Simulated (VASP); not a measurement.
Si2Bi2S: relaxation of cell and atoms with PBE

The system is Si2Bi2S.

```
Si Bi S
1.0
     3.35787    0.00000    0.00000
    -1.67894    2.90800    0.00000
     0.00000    0.00000   13.55276
Si Bi S
2 2 1
Direct
  0.00000 0.00000 0.34437
  0.00000 0.00000 0.65563
  0.00000 0.00000 0.11532
  0.00000 0.00000 0.88468
  0.00000 0.00000 0.50000
```

The cell was generated, and may not be a known phase.

```json
{
  "Program": "VASP 6.6.1",
  "Task": "relaxation of cell and atoms",
  "Functional": "PBE",
  "Potentials or basis": "VASP PAW PBE potentials, release 64 (Si, Bi_d, S)",
  "Cutoff": "600 eV",
  "k mesh": "12 × 12 × 4",
  "Occupations": "gaussian, width 0.1 eV",
  "Spin": "no spin polarisation",
  "Dipole correction": "no",
  "Further INCAR settings": "ALGO = Normal; EDIFF = 1e-06; IBRION = 2; EDIFFG = -0.01; NSW = 100; ISIF = 3"
}
```

```yaml
Relaxed_volume: 27.24 Å³/atom
Relaxed_cell: a = 3.346 Å, b = 3.346 Å, c = 14.048 Å, α = 90.00°, β = 90.00°, γ = 120.00°
Space_group_after_relaxing_to_0.1_Å: P6/mmm (No. 191)
Energy_gained_by_relaxing: 9.1 meV/atom
Ionic_steps: 24
Pressure_after_relaxing: 0.0 GPa
Largest_force_after_relaxing: 0.006 eV/Å
```

Forces on the atoms (eV/Å):
```
Si   0.000  0.000  0.006
Si   0.000  0.000 -0.006
Bi   0.000  0.000 -0.003
Bi   0.000  0.000  0.003
S    0.000  0.000  0.000
```

Step by step:
| step | energy change (eV) | largest force (eV/Å) | pressure (GPa) | volume (Å³) |
| --- | --- | --- | --- | --- |
| 1 | 0.0000 | 0.1883 | 0.31 | 132.34 |
| 2 | -0.0131 | 0.4014 | -0.40 | 133.30 |
| 3 | -0.0140 | 0.4360 | -0.57 | 133.56 |
| 4 | -0.0230 | 0.3508 | -0.40 | 133.30 |
| 5 | -0.0315 | 0.1754 | -0.02 | 132.79 |
| 6 | -0.0317 | 0.1439 | 0.03 | 132.70 |
| 7 | -0.0350 | 0.0945 | 0.33 | 132.75 |
| 8 | -0.0352 | 0.0898 | 0.39 | 132.77 |
| 9 | -0.0373 | 0.0958 | 0.24 | 133.54 |
| 10 | -0.0391 | 0.1047 | -0.11 | 135.25 |
| 11 | -0.0413 | 0.0916 | -0.22 | 135.70 |
| 12 | -0.0424 | 0.1795 | -0.43 | 136.46 |
| 13 | -0.0433 | 0.1607 | -0.38 | 136.47 |
| 14 | -0.0448 | 0.1144 | -0.21 | 136.48 |
| 15 | -0.0441 | 0.1039 | 0.15 | 136.51 |
| 16 | -0.0451 | 0.0817 | -0.09 | 136.49 |
| 17 | -0.0454 | 0.0597 | -0.06 | 136.42 |
| 18 | -0.0456 | 0.0221 | 0.02 | 136.25 |
| 19 | -0.0456 | 0.0243 | 0.03 | 136.26 |
| 20 | -0.0456 | 0.0141 | 0.01 | 136.26 |
| 21 | -0.0457 | 0.0126 | -0.01 | 136.25 |
| 22 | -0.0457 | 0.0126 | -0.01 | 136.25 |
| 23 | -0.0457 | 0.0104 | 0.00 | 136.23 |
| 24 | -0.0457 | 0.0065 | 0.01 | 136.19 |

Final structure:
```
CELL_PARAMETERS angstrom
3.34579 0.00000 0.00000
-1.67290 2.89754 0.00000
0.00000 0.00000 14.04841
ATOMIC_POSITIONS crystal
Si 0.00000 0.00000 0.35063
Si 0.00000 0.00000 0.64937
Bi 0.00000 0.00000 0.11189
Bi 0.00000 0.00000 0.88811
S 0.00000 0.00000 0.50000
```

Levels at points of the mesh, in eV from the Fermi level:
```
           k point  band 20  band 21  band 22  band 23  band 24  band 25
(0.00, 0.00, 0.00)     0.19     1.89     4.53     4.53     5.13     5.13
(0.50, 0.00, 0.00)    -2.41    -1.33    -1.07    -0.77     2.02     2.57
(0.00, 0.00, 0.50)    -0.28     3.29     4.47     4.49     4.49     5.29
(0.50, 0.00, 0.50)    -2.56    -1.33    -0.70    -0.34     1.81     1.98
```

Wall time 79 min on 1 thread of Intel Xeon 8259CL, on a shared host, peak memory 0.46 GiB.

Caveat: the highest band isn't always empty, so the run may have too few bands; spin-orbit coupling is left out, which moves the levels of the heavy elements.

Refining the calculation:

The output of the VASP run above holds a warning:

```
Your highest band is occupied at some k-points! Unless you are
performing a calculation for an insulator or semiconductor, without
unoccupied bands, you have included TOO FEW BANDS!! Please increase
the parameter NBANDS in file INCAR to ensure that the highest band
is unoccupied at all k-points. It is always recommended to include
a few unoccupied bands to accelerate the convergence of
molecular-dynamics runs (even for insulators or semiconductors),
since the presence of unoccupied bands improves wavefunction
prediction and helps to suppress 'band-crossings'.
```

With 26 bands the highest one wasn't always empty. A run without an empty band can't tell whether further states should be occupied, and if they should, its results are off.

So the calculation was run again with this line in the INCAR, all else as before:

```
NBANDS = 37
```

The warning no longer appears.

|  | first run | second run |
| --- | --- | --- |
| relaxed volume per atom (Å³) | 27.24 | 27.26 |
| relaxed length of the first cell vector (Å) | 3.346 | 3.347 |
| relaxed length of the third cell vector (Å) | 14.048 | 14.052 |

Here the values hardly move, which could only be known by checking.

Both runs used VASP 6.6.1, the later one in a build with local bug fixes. The second took 63 min on one core of an Intel Xeon Platinum 8259CL, on a shared host.

The run was launched with:

```sh
cat potpaw_PBE.64/Si/POTCAR potpaw_PBE.64/Bi_d/POTCAR potpaw_PBE.64/S/POTCAR > POTCAR
mpirun -np 1 vasp_std > vasp.out
```
